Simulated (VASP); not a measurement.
# WSe2 monolayer: G0W0 gap of a sheet against vacuum, part 5 of 5

Wanted: the quasiparticle gap of a sheet of WSe2 monolayer, and how far the repeats disturb it.

VASP 6.6.1, plane waves and PAW; the level of theory is named at each step.

So far, quasiparticle gap on the mesh (eV): step 5 (G0W0, box 11 Å, bands in the sums 208) 2.30; step 8 (G0W0, box 12.5 Å, bands in the sums 232, height 12.5) 2.35; step 11 (G0W0, box 14 Å, bands in the sums 264, height 14) 2.39.

## (14) G0W0, box 18 Å, bands in the sums 336, height 18

This step: G0W0 on PBE, no spin polarisation; plane waves and PAW (W_sv_GW, Se_GW) (VASP 6.6.1).

The input, INCAR:

```
SYSTEM = WSe2
PREC = Accurate
ENCUT = 340
ISMEAR = 0
SIGMA = 0.01
LREAL = .FALSE.
GGA = PE
NBANDS = 336
LASPH = .TRUE.
ALGO = EVGW0
NELMGW = 1
ENCUTGW = 90
NOMEGA = 48
PRECFOCK = Fast
NBANDSGW = 24
LWAVE = .FALSE.
LCHARG = .FALSE.
```

The input, POSCAR:

```
WSe2
1.0
    3.3200000000      0.0000000000      0.0000000000
   -1.6600000000      2.8752043406      0.0000000000
    0.0000000000      0.0000000000     18.0000000000
W Se
1 2
Direct
    0.3333333333      0.6666666667      0.5000000000
    0.6666666667      0.3333333333      0.5930831807
    0.6666666667      0.3333333333      0.4069168193
```

The input, KPOINTS:

```
Automatic mesh
0
Gamma
9 9 1
0 0 0
```

PAW data sets: W_sv_GW and Se_GW (PBE family, release 64).

The run is started by

```sh
> mpirun -np 8 vasp_std
```

The log of the run:

```text
[banner, memory and clock lines left out]
running    8 mpi-ranks, on    1 nodes
[...]
[... a notice as in an earlier step ...]

 [... a notice as in an earlier step ...]

 LDA part: xc-table for (Slater+PW92), standard interpolation
 found WAVECAR, reading the header
 POSCAR, INCAR and KPOINTS ok, starting setup
[...]
reading WAVECAR
 the WAVECAR file was read successfully
 initial charge from wavefunction
 available memory per node:     34.03 GB, setting MAXMEM to     34849

 The Fermi energy was updated, please check that it is located mid-gap
 values below the HOMO (VB) or above the LUMO (CB) will cause erroneous energies
 E-fermi :  -0.3013

 calculate exact exchange contribution
 the WAVEDER file was read successfully
 [... a notice as in an earlier step ...]

energies w=
    0.000    0.000    1.071    0.000    2.139    0.000    3.198    0.000
    4.246    0.000    5.279    0.000    6.296    0.000    7.296    0.000
    8.278    0.000    9.242    0.000   10.189    0.000   11.120    0.000
[...]
total number of BLAS operations       9801.19 Gflops
NQ=   8    0.3333    0.1111    0.0000,
|.........|.........|.........|.........|.........|.........|.........|.........
 performed      12745000 updates of chi_q(r,r)
 total number of BLAS operations      11500.60 Gflops
NQ=   9    0.4444    0.1111    0.0000,
|.........|.........|.........|.........|.........|.........|.........|.........
 performed      14441000 updates of chi_q(r,r)
 total number of BLAS operations      12872.89 Gflops
NQ=  10    0.2222    0.2222    0.0000,
|.........|.........|.........|.........|.........|.........|.........|.........
 performed      16137000 updates of chi_q(r,r)
 total number of BLAS operations      14377.70 Gflops
NQ=  11    0.3333    0.2222    0.0000,
|.........|.........|.........|.........|.........|.........|.........|.........
 performed      18123000 updates of chi_q(r,r)
 total number of BLAS operations      16140.05 Gflops
NQ=  12    0.3333    0.3333    0.0000,
|.........|.........|.........|.........|.........|.........|.........|.........
 performed      19174000 updates of chi_q(r,r)
 total number of BLAS operations      17055.84 Gflops
 resolving degeneracies of screened two electron integrals

 calculate QP shifts <psi_nk| G(iteration)W_0 |psi_nk>: iteration 1
 entering main loop
```

The job ended after 3.7 min (8 MPI ranks of AMD EPYC 9R45, shared host; peak memory 3.6 GiB; 28 min of CPU time).

From OUTCAR (step 14):

```text
 QP shifts <psi_nk| G(iteration)W_0 |psi_nk>: iteration 1
 for sc-GW calculations column KS-energies equals QP-energies in previous step
 and V_xc(KS)=  KS-energies - (<T + V_ion + V_H > + <T+V_H+V_ion>^1  + <V_x>^1)
 k-point   1 :       0.0000    0.0000    0.0000
  band No.  KS-energies  QP-energies   sigma(KS)   V_xc(KS)     V^pw_x(r,r')   Z            occupation Imag(sigma)
    ...
     10      -3.2082      -4.0543     -12.2839     -11.1946     -14.1363       0.7768       2.0000       0.3966
     11      -2.3145      -2.7130     -15.1343     -14.6162     -16.1812       0.7692       2.0000       0.2692
     12      -2.3145      -2.7130     -15.1343     -14.6162     -16.1812       0.7692       2.0000       0.2692
     13      -1.3828      -1.7527     -14.2180     -13.7369     -14.8064       0.7688       2.0000       0.2223
     14       1.8295       2.5702     -13.0744     -14.0287      -9.7057       0.7761       0.0000      -0.3598
     15       1.8295       2.5702     -13.0744     -14.0287      -9.7057       0.7761       0.0000      -0.3598
     16       2.0021       2.7184     -13.0825     -14.0090      -9.7033       0.7731       0.0000      -0.4070
     17       2.0021       2.7184     -13.0825     -14.0090      -9.7033       0.7731       0.0000      -0.4070
    ...

[... 1 part as in an earlier step ...]

[... 2 further parts left out ...]
[key lines of the parts left out:]
E-fermi :  -0.3013
```

The gap is now 2.482 eV, +186 meV against the lowest cell. Of the change against the lowest cell, +0 meV is already in the starting gap. The sheet keeps a typed, unrelaxed lattice constant, and the Coulomb interaction between its repeats isn't cut. Spin-orbit coupling is left out. VASP warns that the automatic setting of its frequency mesh failed and advises more k points, so the value is in doubt.

## (15) Ground state with more vacuum, box 23 Å, height 23

This step: PBE, no spin polarisation; plane waves and PAW (W_sv_GW, Se_GW) (VASP 6.6.1).

The cell is made 23 Å high around the same sheet, and the chain is run again; the band count grows with the volume, so that the sums reach the same energy.

The input, INCAR:

```
SYSTEM = WSe2
PREC = Accurate
ENCUT = 340
EDIFF = 1E-08
NELM = 100
ISMEAR = 0
SIGMA = 0.01
LREAL = .FALSE.
ALGO = Normal
GGA = PE
NBANDS = 19
LASPH = .TRUE.
LORBIT = 11
LWAVE = .TRUE.
LCHARG = .FALSE.
KPAR = 8
```

The input, POSCAR:

```
WSe2
1.0
    3.3200000000      0.0000000000      0.0000000000
   -1.6600000000      2.8752043406      0.0000000000
    0.0000000000      0.0000000000     23.0000000000
W Se
1 2
Direct
    0.3333333333      0.6666666667      0.5000000000
    0.6666666667      0.3333333333      0.5728477066
    0.6666666667      0.3333333333      0.4271522934
```

KPOINTS is that of step 14.

The run is started by

```sh
> mpirun -np 8 vasp_std
```

The log of the run:

```text
[... set-up lines as in an earlier step ...]
 entering main loop
       N       E                     dE             d eps       ncg     rms          rms(c)
DAV:   1     0.205115307433E+03    0.20512E+03   -0.10533E+04   608   0.759E+02
DAV:   2    -0.106999944763E+02   -0.21582E+03   -0.21348E+03   715   0.241E+02
DAV:   3    -0.257440073112E+02   -0.15044E+02   -0.14995E+02   661   0.727E+01
DAV:   4    -0.259780340706E+02   -0.23403E+00   -0.23320E+00   671   0.861E+00
[...]
DAV:  25    -0.236896800330E+02   -0.52708E-07   -0.23702E-10   379   0.722E-05    0.255E-05
DAV:  26    -0.236896800632E+02   -0.30250E-07   -0.10477E-10   337   0.544E-05    0.451E-05
DAV:  27    -0.236896800681E+02   -0.48308E-08   -0.29622E-11   294   0.242E-05
   1 F= -.23689680E+02 E0= -.23689680E+02  d E =-.344874E-40
 writing wavefunctions
```

Elapsed: 11 s, on 8 MPI ranks; peak memory 1.9 GiB; 80 s of CPU time.

Parts of OUTCAR (step 15):

```text
  Total       -0.5002481     -0.5002481     -0.3609531      0.0000000      0.0000000      0.0000000
  in kB       -3.6505760     -3.6505760     -2.6340666      0.0000000      0.0000000      0.0000000
  external PRESSURE =      -3.3117395 kB  Pullay stress =       0.0000000 kB

 POSITION                                       TOTAL-FORCE (eV/Angst)
 -----------------------------------------------------------------------------------
     -0.00000      1.91680     11.50000        -0.000000      0.000000      0.000000
      1.66000      0.95840     13.17550         0.000000     -0.000000      0.074725
      1.66000      0.95840      9.82450         0.000000      0.000000     -0.074725
 -----------------------------------------------------------------------------------
    total drift:                                0.000001     -0.000000     -0.000000

  FREE ENERGIE OF THE ION-ELECTRON SYSTEM (eV)
  ---------------------------------------------------
  free  energy   TOTEN  =       -23.6896800681 eV

  energy  without entropy=      -23.6896800681  energy(sigma->0) =      -23.68968007

[... 1 part as in an earlier step ...]

[... 2 further parts left out ...]
[key lines of the parts left out:]
E-fermi :  -1.8560
```

## (16) Empty bands, box 23 Å, height 23

The empty bands are made again, for the run that follows.

The input, INCAR:

```
SYSTEM = WSe2
PREC = Accurate
ENCUT = 340
ISMEAR = 0
SIGMA = 0.01
LREAL = .FALSE.
GGA = PE
NBANDS = 432
LASPH = .TRUE.
ALGO = Exact
NELM = 1
LWAVE = .TRUE.
LCHARG = .FALSE.
LOPTICS = .TRUE.
NEDOS = 1000
CSHIFT = 0.1
```

POSCAR is that of step 15.

KPOINTS is that of step 15.

The run is started by

```sh
> mpirun -np 8 vasp_std
```

The log of the run:

```text
[banner, memory and clock lines left out]
running    8 mpi-ranks, on    1 nodes
[...]
[... a notice as in an earlier step ...]

 LDA part: xc-table for (Slater+PW92), standard interpolation
 found WAVECAR, reading the header
  number of bands has changed, file:    19 present:   432
  trying to continue reading WAVECAR, but it might fail
 POSCAR, INCAR and KPOINTS ok, starting setup
[...]
reading WAVECAR
 random initialization beyond band           19
 the WAVECAR file was read successfully
 initial charge from wavefunction
 entering main loop
       N       E                     dE             d eps       ncg     rms          rms(c)
DIA:   1    -0.236896800712E+02   -0.23690E+02    0.00000E+00     0   0.000E+00
   1 F= -.23689680E+02 E0= -.23689680E+02  d E =-.149108E-37
 writing wavefunctions
 optical routines
 imaginary and real dielectric function
 recalculating local potential from charge density
 direction            1
 direction            2
 direction            3
```

The job ended after 83 s (8 MPI ranks; peak memory 4 GiB; 10 min of CPU time).

Parts of OUTCAR (step 16):

```text
  Total       -0.5002415     -0.5002415     -0.3609424      0.0000000      0.0000000     -0.0000000
  in kB       -3.6505280     -3.6505280     -2.6339887      0.0000000      0.0000000     -0.0000000
  external PRESSURE =      -3.3116816 kB  Pullay stress =       0.0000000 kB

 POSITION                                       TOTAL-FORCE (eV/Angst)
 -----------------------------------------------------------------------------------
     -0.00000      1.91680     11.50000        -0.000000      0.000000      0.000000
      1.66000      0.95840     13.17550         0.000000      0.000000      0.074724
      1.66000      0.95840      9.82450         0.000000     -0.000000     -0.074724
 -----------------------------------------------------------------------------------
    total drift:                                0.000001     -0.000000     -0.000000

  FREE ENERGIE OF THE ION-ELECTRON SYSTEM (eV)
  ---------------------------------------------------
  free  energy   TOTEN  =       -23.6896800712 eV

  energy  without entropy=      -23.6896800712  energy(sigma->0) =      -23.68968007

[... 1 part as in an earlier step ...]

[... 2 further parts left out ...]
[key lines of the parts left out:]
E-fermi :  -1.8594
```

WAVECAR now holds 432 bands for 26 electrons.

## (17) G0W0, box 23 Å, bands in the sums 432, height 23

This step: G0W0 on PBE, no spin polarisation; plane waves and PAW (W_sv_GW, Se_GW) (VASP 6.6.1).

The input, INCAR:

```
SYSTEM = WSe2
PREC = Accurate
ENCUT = 340
ISMEAR = 0
SIGMA = 0.01
LREAL = .FALSE.
GGA = PE
NBANDS = 432
LASPH = .TRUE.
ALGO = EVGW0
NELMGW = 1
ENCUTGW = 90
NOMEGA = 48
PRECFOCK = Fast
NBANDSGW = 24
LWAVE = .FALSE.
LCHARG = .FALSE.
```

POSCAR is that of step 16.

KPOINTS is that of step 16.

The run is started by

```sh
> mpirun -np 8 vasp_std
```

The log of the run:

```text
[banner, memory and clock lines left out]
running    8 mpi-ranks, on    1 nodes
[...]
[... a notice as in an earlier step ...]

 [... a notice as in an earlier step ...]

 LDA part: xc-table for (Slater+PW92), standard interpolation
 found WAVECAR, reading the header
 POSCAR, INCAR and KPOINTS ok, starting setup
[...]
reading WAVECAR
 the WAVECAR file was read successfully
 initial charge from wavefunction
 available memory per node:     33.49 GB, setting MAXMEM to     34292

 The Fermi energy was updated, please check that it is located mid-gap
 values below the HOMO (VB) or above the LUMO (CB) will cause erroneous energies
 E-fermi :  -1.1772

 calculate exact exchange contribution
 the WAVEDER file was read successfully
 [... a notice as in an earlier step ...]

energies w=
    0.000    0.000    1.072    0.000    2.140    0.000    3.201    0.000
    4.249    0.000    5.283    0.000    6.301    0.000    7.302    0.000
    8.284    0.000    9.249    0.000   10.197    0.000   11.129    0.000
[...]
total number of BLAS operations      20782.36 Gflops
NQ=   8    0.3333    0.1111    0.0000,
|.........|.........|.........|.........|.........|.........|.........|.........
 performed      16451000 updates of chi_q(r,r)
 total number of BLAS operations      24415.14 Gflops
NQ=   9    0.4444    0.1111    0.0000,
|.........|.........|.........|.........|.........|.........|.........|.........
 performed      18639000 updates of chi_q(r,r)
 total number of BLAS operations      27445.39 Gflops
NQ=  10    0.2222    0.2222    0.0000,
|.........|.........|.........|.........|.........|.........|.........|.........
 performed      20827000 updates of chi_q(r,r)
 total number of BLAS operations      30548.93 Gflops
NQ=  11    0.3333    0.2222    0.0000,
|.........|.........|.........|.........|.........|.........|.........|.........
 performed      23389000 updates of chi_q(r,r)
 total number of BLAS operations      34251.06 Gflops
NQ=  12    0.3333    0.3333    0.0000,
|.........|.........|.........|.........|.........|.........|.........|.........
 performed      24748000 updates of chi_q(r,r)
 total number of BLAS operations      36224.57 Gflops
 resolving degeneracies of screened two electron integrals

 calculate QP shifts <psi_nk| G(iteration)W_0 |psi_nk>: iteration 1
 entering main loop
```

Elapsed: 6.1 min, on 8 MPI ranks; peak memory 5.1 GiB; 45 min of CPU time.

Parts of OUTCAR (step 17):

```text
 QP shifts <psi_nk| G(iteration)W_0 |psi_nk>: iteration 1
 for sc-GW calculations column KS-energies equals QP-energies in previous step
 and V_xc(KS)=  KS-energies - (<T + V_ion + V_H > + <T+V_H+V_ion>^1  + <V_x>^1)
 k-point   1 :       0.0000    0.0000    0.0000
  band No.  KS-energies  QP-energies   sigma(KS)   V_xc(KS)     V^pw_x(r,r')   Z            occupation Imag(sigma)
    ...
     10      -4.0840      -4.9780     -12.3439     -11.1946     -14.1286       0.7779       2.0000       0.3932
     11      -3.1903      -3.6415     -15.2021     -14.6162     -16.1820       0.7701       2.0000       0.2667
     12      -3.1903      -3.6415     -15.2021     -14.6162     -16.1820       0.7701       2.0000       0.2667
     13      -2.2587      -2.6798     -14.2841     -13.7371     -14.8051       0.7698       2.0000       0.2195
     14       0.9536       1.7310     -13.0290     -14.0287      -9.7041       0.7776       0.0000      -0.3572
     15       0.9536       1.7310     -13.0290     -14.0287      -9.7041       0.7776       0.0000      -0.3572
     16       1.1262       1.8799     -13.0361     -14.0090      -9.7063       0.7747       0.0000      -0.4038
     17       1.1262       1.8799     -13.0361     -14.0090      -9.7063       0.7747       0.0000      -0.4038
    ...

[... 1 part as in an earlier step ...]

[... 2 further parts left out ...]
[key lines of the parts left out:]
E-fermi :  -1.1772
```

The gap is now 2.568 eV, +272 meV against the lowest cell. Of the change against the lowest cell, +0 meV is already in the starting gap. The sheet keeps a typed, unrelaxed lattice constant, and the Coulomb interaction between its repeats isn't cut. Spin-orbit coupling is left out. VASP warns that the automatic setting of its frequency mesh failed and advises more k points, so the value is in doubt.

## (18) Summary

This step: GW series: G0W0 on PBE; plane waves and PAW (VASP 6.6.1).

This step runs nothing: it gathers the runs above.

Gaps by cell height:

```csv
cell height (Å),bands,Kohn-Sham gap at PBE (eV),quasiparticle gap (eV),direct quasiparticle gap (eV),cost (core minutes)
11,208,1.541,2.296,2.296,14.8
12.5,232,1.541,2.347,2.347,17.47
14,264,1.542,2.387,2.387,20.27
18,336,1.542,2.482,2.482,35.07
23,432,1.541,2.568,2.568,60
```

## (19) What came out

* G0W0 on PBE, 208 bands, ENCUTGW 90 eV, NOMEGA 48, mesh 9×9×1: 1.541 → 2.296 eV

What this shows: G0W0 gives a quasiparticle gap of 2.296 eV on the mesh in the lowest cell, 0.75 eV over the PBE gap on the same mesh. On mesh and path the starting valence top lies at (0.333, 0.333) and the conduction bottom at (0.333, 0.333), so the starting gap is direct. Both points lie on the GW mesh. From a height of 11 to 23 Å the starting gap changes by +0 meV and the G0W0 gap by +272 meV: the repeated sheets screen one another through the long-range Coulomb interaction, which isn't cut here. A line against one over the height, fitted to all points, misses them by up to 11 meV and gives 2.81 eV at infinite height. Fitted without the tallest cell, the line predicts 2.541 eV for it, against 2.568 eV computed. The in-plane mesh is fixed, and for a sheet its error grows with the height, so the extrapolated value isn't the converged gap of the free sheet. Bands, response cutoff and mesh weren't tested for convergence. Spin-orbit coupling is left out; with W and Se in the cell it can split or shift band edges, by an amount that depends on which atoms form them and isn't tested here. VASP warned that the automatic setting of its frequency mesh failed, and advised more k points, in all GW runs. Those values are in doubt. Not tabulated here, as repeats of values shown or as unfit to read for their mesh, reference level or band range: pressures of a box with vacuum or a charge (ground state, ground state with more vacuum, relaxation); gaps (empty bands, relaxation); eps2 curves (empty bands); eps1 curves and static values (empty bands).

## A fault in the set-up: too few frequencies

Before these numbers are used, one warning in the log of the run of step 17 needs an answer:

```text
 -----------------------------------------------------------------------------
|                                                                             |
|           W    W    AA    RRRRR   N    N  II  N    N   GGGG   !!!           |
|           W    W   A  A   R    R  NN   N  II  NN   N  G    G  !!!           |
|           W    W  A    A  R    R  N N  N  II  N N  N  G       !!!           |
|           W WW W  AAAAAA  RRRRR   N  N N  II  N  N N  G  GGG   !            |
|           WW  WW  A    A  R   R   N   NN  II  N   NN  G    G                |
|           W    W  A    A  R    R  N    N  II  N    N   GGGG   !!!           |
|                                                                             |
|     Automatic setting of frequency mesh for GW failed. Frequency mesh       |
|     properly not suitable for determining QP energies. Consider             |
|     increasing number of kpoints.                                           |
|                                                                             |
 -----------------------------------------------------------------------------
```

With NOMEGA = 48 and the range left to VASP, the grid reaches 181 eV, and near 10 eV its points lie 0.95 eV apart. Its first step, 1.07 eV, is too large beside a starting gap of 1.54 eV. The warning suggests more k points, but the grid itself can be refined on the same mesh. A coarse grid also brings a wide broadening, because the default CSHIFT goes as OMEGAMAX/NOMEGA, and that shifts the quasiparticle levels.

The rerun takes more frequencies, sets the end of the grid's dense part (OMEGAMAX), and fixes CSHIFT so that grid and broadening can be tested one at a time. After a fresh ground state and empty bands, the GW step runs with these changes:

```diff
-NOMEGA = 48
+NOMEGA = 384
+MAXMEM = 1400
+OMEGAMAX = 30
+CSHIFT = 0.2
```

MAXMEM only caps each rank's memory. All runs of the test:

| run | NOMEGA | OMEGAMAX (eV) | CSHIFT (eV) | spacing near 10 eV (eV) | grid warning | gap (eV) | wall time |
| --- | --- | --- | --- | --- | --- | --- | --- |
| first run | 48 | default | default | 0.95 | yes | 2.568 | 6.1 min |
| the same again | 48 | default | default | 0.95 | yes | 2.568 | 8.8 min |
| test | 192 | 30 | 0.4 | 0.29 | no | 2.334 | 11 min |
| test | 192 | 30 | 0.2 | 0.29 | no | 2.322 | 10 min |
| rerun | 384 | 30 | 0.2 | 0.15 | no | 2.317 | 13 min |

Doubling the grid from 192 to 384 points moves the gap by 5 meV, and the warning is gone. Halving the broadening from 0.4 to 0.2 eV moves it by 12 meV. So the frequency integration is now good to about 0.02 eV. The first run was on 8 MPI ranks of AMD EPYC 9R45 (Zen 5), shared host. The new runs used another build of VASP 6.6.1, on 16 MPI ranks of AMD EPYC (Zen 4) in a virtual machine, shared host.

Each of these GW runs was repeated in this way:

| run | first gap (eV) | rerun (eV) | change (eV) | NOMEGA | last doubling (eV) | wall time, on various hosts |
| --- | --- | --- | --- | --- | --- | --- |
| G0W0 on PBE, 208 bands, third cell vector 11.000 Å | 2.296 | 2.129 | -0.167 | 48 → 384 | -0.002 | 97 s (8 ranks) → 3.7 min (8 ranks) |
| G0W0 on PBE, 232 bands, third cell vector 12.500 Å | 2.347 | 2.162 | -0.185 | 48 → 384 | -0.008 | 1.9 min (8 ranks) → 3.7 min (8 ranks) |
| G0W0 on PBE, 264 bands, third cell vector 14.000 Å | 2.387 | 2.188 | -0.199 | 48 → 384 | -0.003 | 2.2 min (8 ranks) → 5 min (8 ranks) |
| G0W0 on PBE, 336 bands, third cell vector 18.000 Å (step 14) | 2.482 | 2.251 | -0.231 | 48 → 384 | -0.003 | 3.7 min (8 ranks) → 11 min (8 ranks) |
| G0W0 on PBE, 432 bands, third cell vector 23.000 Å (step 17) | 2.568 | 2.317 | -0.251 | 48 → 384 | -0.005 | 6.1 min (8 ranks) → 13 min (16 ranks) |

The coarse grids put every gap too high, by 0.17 to 0.25 eV. The reruns' values replace them. The error isn't the same in every run: differences between these gaps change by up to 0.08 eV, so comparisons between the runs should be read from the reruns too. Any other number above that rests on the quasiparticle levels is still that of the coarse grid. The reruns keep the bands, response cutoff and k mesh of the first, so they say nothing about convergence in those.

[Lines on the potential files, build, host, timing and source positions are cut from VASP's logs without a mark.]

[Logs are printed without paths, hosts, clocks, repeated set-up lines and the standing remarks that a program may print on its own settings, such as how far it seeks lower states.]

[Hosts, paths, dates, database ids (printed as entryN), source tags and the programs' standing remarks are cut or masked in the printed files.]

[Pressures printed for these runs are not shown converged in the cutoff: they can be off by several GPa and have the wrong sign.]
